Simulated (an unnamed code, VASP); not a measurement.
# Cross-check of ZrSe2 between VASP and the unnamed code, part 2 of 2

One calculation is typed for both programs; each brings its own data sets. How far apart do they land? The cell is taken from a series of runs on this material, whose earlier steps may have relaxed, scaled, displaced or heated it; both programs get it as it stands.

VASP 6.6.1 and the unnamed code.

So far: The starting structure; VASP: dielectric response, PBE.

## (3) the unnamed code: dielectric response, PBE

Level of this step: the unnamed code beside VASP: Kohn-Sham DFT, plane waves, PBE (unnamed code).

The unnamed code runs on its default PAW (the set named soft_2) files.

The same cell, functional and mesh now go to the unnamed code, which takes its cutoff from its data sets.

input.yaml

```yaml
crystal:
  lattice:
    - [3.7659999996, 1.0e-10, 0.0]
    - [-1.8829999999, 3.2614516703, 0.0]
    - [0.0, 0.0, 6.15]
  atoms:
    - { symbol: Zr, position: [0.0, 0.0, 0.0] }
    - { symbol: Se, position: [0.6666666667, 0.3333333333, 0.7419541679] }
    - { symbol: Se, position: [0.3333333333, 0.6666666667, 0.2580458321] }
kpoints:
  mp_grid: { grid: [6, 6, 4] }
hamiltonian:
  xc: pbe
scf:
  occupations: { method: fixed }
dielectric: {}
```

On the command line:

```sh
$ dft run input.yaml --threads 8 --pin off --max-ram 14745MiB --backend cpu --events-out ev --progress --plain --runs-dir out
```

Numbers of over 12 decimals in the logs are rounded to 6 here.

The program printed:

```text
Engine: dft, aarch64-unknown-linux-gnu
Pseudopotentials: kind: paw
Pseudopotential: Zr, paw, valence charge 12, recommended cutoff 420 eV (normal), Zr.paw
Pseudopotential: Se, paw, valence charge 16, recommended cutoff 420 eV (normal), Se.paw
Functional definition: PBE
  parameter kappa = 0.804
  parameter beta = 0.066725
  exchange = pbe_x(kappa = kappa, mu = beta*pi^2/3)
  correlation = pbe_c(beta = beta)
Crystal: 3 atoms, lattice volume = 75.538 Å³
Basis set: ecut = 420 eV, 1473 PW (Γ), exchange–correlation on 54×54×90 points (8 copies of the dense FFT grid, shifted against one another)
Bands: 27, of which v1, the nominal top of the filled ones, is band 22 counted from 1 (21 counted from 0)
Symmetry: 12 space group operations
k-points: 47 of 144 (irreducible under 2 space group operations, time reversal used)
Non-local potential: Zr, projectors of the file, l = 0: 3, l = 1: 2, l = 2: 2, l = 3: 2
Non-local potential: Se, projectors of the file, l = 0: 2, l = 1: 2, l = 2: 3, l = 3: 1
PAW form: soft (Blöchl's): semilocal exchange-correlation on the pseudo side does not see the compensation charge
PAW one-centre angular grid: Zr, 590 points (default); XC on 64 Gauss nodes
PAW one-centre angular grid: Se, 590 points (default); XC on 64 Gauss nodes
Initial density: superposition of atomic densities (neutral atoms: chi_scale 0, normalization atom), corrected by the library's trained network
Initial wavefunctions: pseudopotential atomic-orbital guess
Functional: x = pbe(κ = 0.804, μ = 0.219515), c = pbe(β = 0.066725)
SCF iter   1: F=—  HF=-15126.016609 eV  |F-HF|=—  |Δ(HF+E_count)|=         —  Δρ=1.46e-3  dr2=2.59e-3  ethr=1.77e-3  ⟨swp⟩=4.0  Hψ=4546  notcnv=0  defer=69
preconditioner: auto → Resta (q_TF=auto, 2.493 Å⁻¹)  ε∞=5.7  [insulator: Δε(μ)=0.224 eV  Ē_g=7.913 eV  n_scr=22 (ndim 8)  ℏωp=17.1 eV  f_vac=0.046  ε∞_Penn≈5.7]
SCF iter   2: F=—  HF=-15126.016107 eV  |F-HF|=—  |Δ(HF+E_count)|=   5.03e-4  Δρ=6.84e-4  dr2=2.41e-4  ethr=5.88e-6  ⟨swp⟩=2.0  Hψ=2740  notcnv=0  defer=138
SCF iter   3: F=—  HF=-15126.016197 eV  |F-HF|=—  |Δ(HF+E_count)|=   9.05e-5  Δρ=3.25e-4  dr2=6.33e-5  ethr=5.48e-7  ⟨swp⟩=3.0  Hψ=2237  notcnv=0  defer=99
SCF iter   4: F=—  HF=-15126.016243 eV  |F-HF|=—  |Δ(HF+E_count)|=   4.64e-5  Δρ=8.04e-5  dr2=4.44e-6  ethr=1.44e-7  ⟨swp⟩=2.0  Hψ=1598  notcnv=0  defer=55
SCF iter   5: F=—  HF=-15126.016248 eV  |F-HF|=—  |Δ(HF+E_count)|=   4.11e-6  Δρ=2.39e-5  dr2=5.04e-7  ethr=1.01e-8  ⟨swp⟩=2.3  Hψ=1817  notcnv=0  defer=47
SCF iter   6: F=—  HF=-15126.016248 eV  |F-HF|=—  |Δ(HF+E_count)|=   4.26e-7  Δρ=6.69e-6  dr2=3.11e-8  ethr=1.15e-9  ⟨swp⟩=2.0  Hψ=2112  notcnv=0  defer=47
SCF iter   7: F=—  HF=-15126.016248 eV  |F-HF|=—  |Δ(HF+E_count)|=   4.86e-8  Δρ=1.07e-6  dr2=1.17e-9  ethr=7.08e-11  ⟨swp⟩=2.0  Hψ=1598  notcnv=0  defer=47
SCF iter   8: F=-15126.016248 eV  HF=-15126.016248 eV  |F-HF|=1.86e-10  |Δ(HF+E_count)|=   2.39e-9  Δρ=3.14e-7  dr2=8.36e-11  ethr=1.00e-12  ⟨swp⟩=7.0  Hψ=4713  notcnv=0
SCF 1 converged in 8 iterations: F = -15126.016248 eV  dr2 = 8.36e-11
  greatest PAW one-centre occupation: 1.000 electrons in one spin orbital (limit 2), on the Se atom at site 2 (counted from 0), in its partial waves of l = 2
NSCF: frozen V_eff on 47 k-points
NSCF: frozen V_eff on 4 k-points
DFPT response loops at Γ: preconditioner auto → Resta (q_TF=auto, 2.493 Å⁻¹)  ε∞=17.3 (no band partly filled); β = 1.00, the filter's whole step (`scf.mixing.beta` (0.50) is not read by the response loops at its default; to damp them type it under 1.00, their step now; it binds the ground state too); Broyden in place of MSR1
── the response to a field inside a basis, on 14×14×8 k-points: an SCF that follows is theirs, and a resumed run solves both again ──
Bands: 23, of which v1, the nominal top of the filled ones, is band 22 counted from 1 (21 counted from 0)
k-points: 420 of 1568 (irreducible under 4 space group operations)
Initial density: handed on by an earlier stage of this run
Initial wavefunctions: pseudopotential atomic-orbital guess (no wavefunctions were taken with the density)
Eigensolver: Dense (420 Hₖ)
SCF iter   1: F=—  HF=-15126.031780 eV  |F-HF|=—  |Δ(HF+E_count)|=         —  Δρ=7.66e-4  dr2=8.77e-4  ethr=1.00e-1
preconditioner: auto → Resta (q_TF=auto, 2.493 Å⁻¹)  ε∞=9.0  [insulator: Δε(μ)=0.301 eV  Ē_g=6.036 eV  n_scr=22 (ndim 8)  ℏωp=17.1 eV  f_vac=0.047  ε∞_Penn≈9.0]
SCF iter   2: F=—  HF=-15126.031615 eV  |F-HF|=—  |Δ(HF+E_count)|=   1.65e-4  Δρ=2.71e-4  dr2=5.57e-5  ethr=1.99e-6
SCF iter   3: F=—  HF=-15126.031606 eV  |F-HF|=—  |Δ(HF+E_count)|=   8.96e-6  Δρ=1.32e-4  dr2=1.33e-5  ethr=1.27e-7
SCF iter   4: F=—  HF=-15126.031606 eV  |F-HF|=—  |Δ(HF+E_count)|=   3.42e-7  Δρ=2.99e-5  dr2=6.62e-7  ethr=3.02e-8
SCF iter   5: F=-15126.031606 eV  HF=-15126.031606 eV  |F-HF|=4.49e-8  |Δ(HF+E_count)|=   1.25e-7  Δρ=1.08e-5  dr2=8.96e-8  ethr=1.50e-9
SCF 1 converged in 5 iterations: F = -15126.031606 eV  dr2 = 8.96e-8
DFPT response loops at Γ: preconditioner auto → Resta (q_TF=auto, 2.493 Å⁻¹)  ε∞=13.8 (no band partly filled); β = 1.00, the filter's whole step (`scf.mixing.beta` (0.50) is not read by the response loops at its default; to damp them type it under 1.00, their step now; it binds the ground state too); Broyden in place of MSR1
WARN: field response: inside a basis, on 14×14×8 points, no mesh in reach settles it: take ε∞, Z* and everything formed from them with what they may err, as stated (eps_inf_uncertainty, zstar_uncertainty_e), and compare with field_mesh: kpoints on a denser kpoints.mp_grid
SCF converged after 8 iterations
Free energy (F): -15126.016248 eV
Harris-Foulkes:  -15126.016248 eV  (|F-HF|=1.86e-10)
Internal energy: -15126.016248 eV  (E = F + TS)
E sigma→0 (E₀):  -15126.016248 eV
Fermi energy:    9.114568 eV
--- Per-component energies (eV) ---
  E_band       = -882.677812
  E_kinetic    = 570.532542
  E_local      = -5749.980319  (includes V_loc(G=0)·N_el)
  E_nonlocal   = -1114.064980
  E_hartree    = 2720.016562
  E_xc         = -371.343289
  E_vxc        = -388.868984  (∫ρ·V_xc dr)
  E_paw        = -6775.279080  (= ΣΔE_a)
  E_vpaw       = 359.671909  (= ΣTr[D̂ρ^β])
  E_aug_tail   = -0.001160  (compensation charges beyond the density's cutoff)
  E_ewald      = -4405.896523
  E_smearing   = -0.000000  (= −TS)
  E_closure    = 0.000000  (closes the sum)
  Σ components = -15126.016248   (vs F -15126.016248, Δ=0.00e0)
--- Band table (eV; the first three rows and the last of 47) ---
  k-point 0: bands = [... 18 lower, 6.4603, 9.0821, 9.0821, 9.1146, 10.1432, 10.1432, 10.5028, 13.2497, ... 1 higher]
  k-point 1: bands = [... 18 lower, 6.4896, 8.0050, 8.9763, 8.9763, 10.1277, 10.1277, 10.8395, 13.4711, ... 1 higher]
  k-point 2: bands = [... 18 lower, 6.5204, 6.8393, 8.8745, 8.8745, 10.1117, 10.1117, 10.9548, 13.7060, ... 1 higher]
  k-point 46: bands = [... 18 lower, 6.3975, 6.6622, 6.8412, 7.3665, 10.4090, 11.2342, 11.8690, 13.1398, ... 1 higher]
--- Dielectric response (ions clamped): 3 representative field directions + reference, inside a basis on a mesh of 1568 k-points (Σ response iterations 18) ---
  ε∞ (high-frequency dielectric tensor):
       16.497139     0.000000     0.000000
        0.000000    16.497139     0.000000
        0.000000     0.000000     8.216002
  Born effective charges Z* (e; rows j = field, columns β = displacement):
    site 0:
         7.56008    0.00000    0.00000
         0.00000    7.56008    0.00000
         0.00000    0.00000    2.04358
    site 1:
        -3.78004   -0.00000   -0.00000
        -0.00000   -3.78004   -0.00000
        -0.00000   -0.00000   -1.02179
    site 2:
        -3.78004   -0.00000   -0.00000
        -0.00000   -3.78004   -0.00000
        -0.00000   -0.00000   -1.02179
  Z* charge neutrality: 5.438e-3 e pre-enforcement
  solved inside a basis spanned on kpoints, on 14×14×8 k-points, which do not settle them: ε∞ is read to err by 1.3e-1, Z* by 9.3e-2 e (field_mesh: kpoints solves on kpoints); Z* is corrected for what the basis lacks
```

It took 51 s on 8 threads of Arm Neoverse V2, shared host; peak memory 2.5 GiB.

The column dr2 measures how far the density is from self-consistency, as an energy; F and HF (Harris–Foulkes) agree once it is small.

## (4) Comparison

Known differences besides the potentials themselves: fixed occupations in the unnamed code, narrow Gaussian smearing in VASP; VASP's response is taken on the typed mesh, the unnamed code refines its own for the field response alone; the data sets hold 44 valence electrons in the unnamed code (on its default PAW (the set named soft_2) files) and 24 in VASP; the cutoff is 420 eV in the unnamed code and 400 eV in VASP. Total energies have different zeros and are not compared.

Compared:

```tsv
quantity	unnamed code	VASP	difference
ε∞ xx	16.50	24.38	-32.34 %
ε∞ yy	16.50	24.38	-32.34 %
ε∞ zz	8.22	8.70	-5.52 %
```

## (5) Outcome

| Quantity | Value |
| --- | --- |
| difference in ε∞ xx (dielectric response, PBE) | -32 % |

What this shows: The difference in ε∞ xx is -32 % (dielectric response, PBE), beyond the 5 % picked in this series as the mark of a large difference. The data sets hold unlike numbers of valence electrons (44 in the unnamed code and 24 in VASP), so part of the differences may come from the potentials. What causes the difference of the dielectric response, PBE pair stays open here. Such differences can come from data sets, numerical settings and the points named under the comparisons, not from the functional's error against experiment.

## Rerun: too coarse a k mesh for the dielectric tensor

The run discussed here is shown in an earlier part, not in this one.

The dielectric tensor of VASP's dielectric run of ZrSe2 at PBE comes from a 6×6×4 mesh. It converges far more slowly with the k mesh than the energy does, because the transitions with the least energy weigh most and often lie in a small part of the zone. VASP doesn't warn of that, so only denser meshes can show it.

The rerun has a denser mesh.

KPOINTS:

```
Automatic mesh
0
Gamma
24 24 16
0 0 0
```

VASP rounds the bands to 24 for these ranks. Before and after:

| run | k mesh | ε∞ xx | ε∞ zz |
| --- | --- | --- | --- |
| first run | 6×6×4 | 24.381 | 8.696 |
| the same again | 6×6×4 | 24.381 | 8.696 |
| test | 9×9×6 | 18.939 | 8.341 |
| test | 12×12×8 | 17.323 | 8.272 |
| test | 18×18×12 | 16.653 | 8.253 |
| rerun | 24×24×16 | 16.590 | 8.252 |

The last step of the series changes these results by at most 0.064 in ε∞, which is about how well the rerun is converged in this setting. The first run was on 2 MPI ranks of Intel Xeon Platinum 8375C at 2.90GHz (Ice Lake), shared host. The new runs used another build of VASP 6.6.1, on 16 MPI ranks of AMD EPYC (Zen 4) in a virtual machine, shared host.

ε∞ xx goes from 24.381 to 16.590 (-32.0 %) and ε∞ zz goes from 8.696 to 8.252 (-5.1 %). These values supersede the first ones. Other numbers and conclusions above still rest on the first settings, and may be off too.

Beside the unnamed code, whose run is unchanged and keeps its own mesh (differences are the unnamed code less VASP):

| quantity | unnamed code | VASP, first | VASP, rerun | difference, first | difference, rerun |
| --- | --- | --- | --- | --- | --- |
| ε∞ xx | 16.497 | 24.381 | 16.590 | -7.884 | -0.092 |
| ε∞ zz | 8.216 | 8.696 | 8.252 | -0.480 | -0.036 |

The rerun lies closer to the unnamed code in every row, so VASP's set-up was at least part of the first difference there.

[Lines on the potential files, build, host, timing and source positions are cut from VASP's logs without a mark.]

[Logs are printed without paths, hosts, clocks, repeated set-up lines and the standing remarks that a program may print on its own settings, such as how far it seeks lower states.]

[Hosts, paths, dates, database ids (printed as entryN), source tags and the programs' standing remarks are cut or masked in the printed files.]

[VASP runs that did not converge can be left out without a line of their own.]
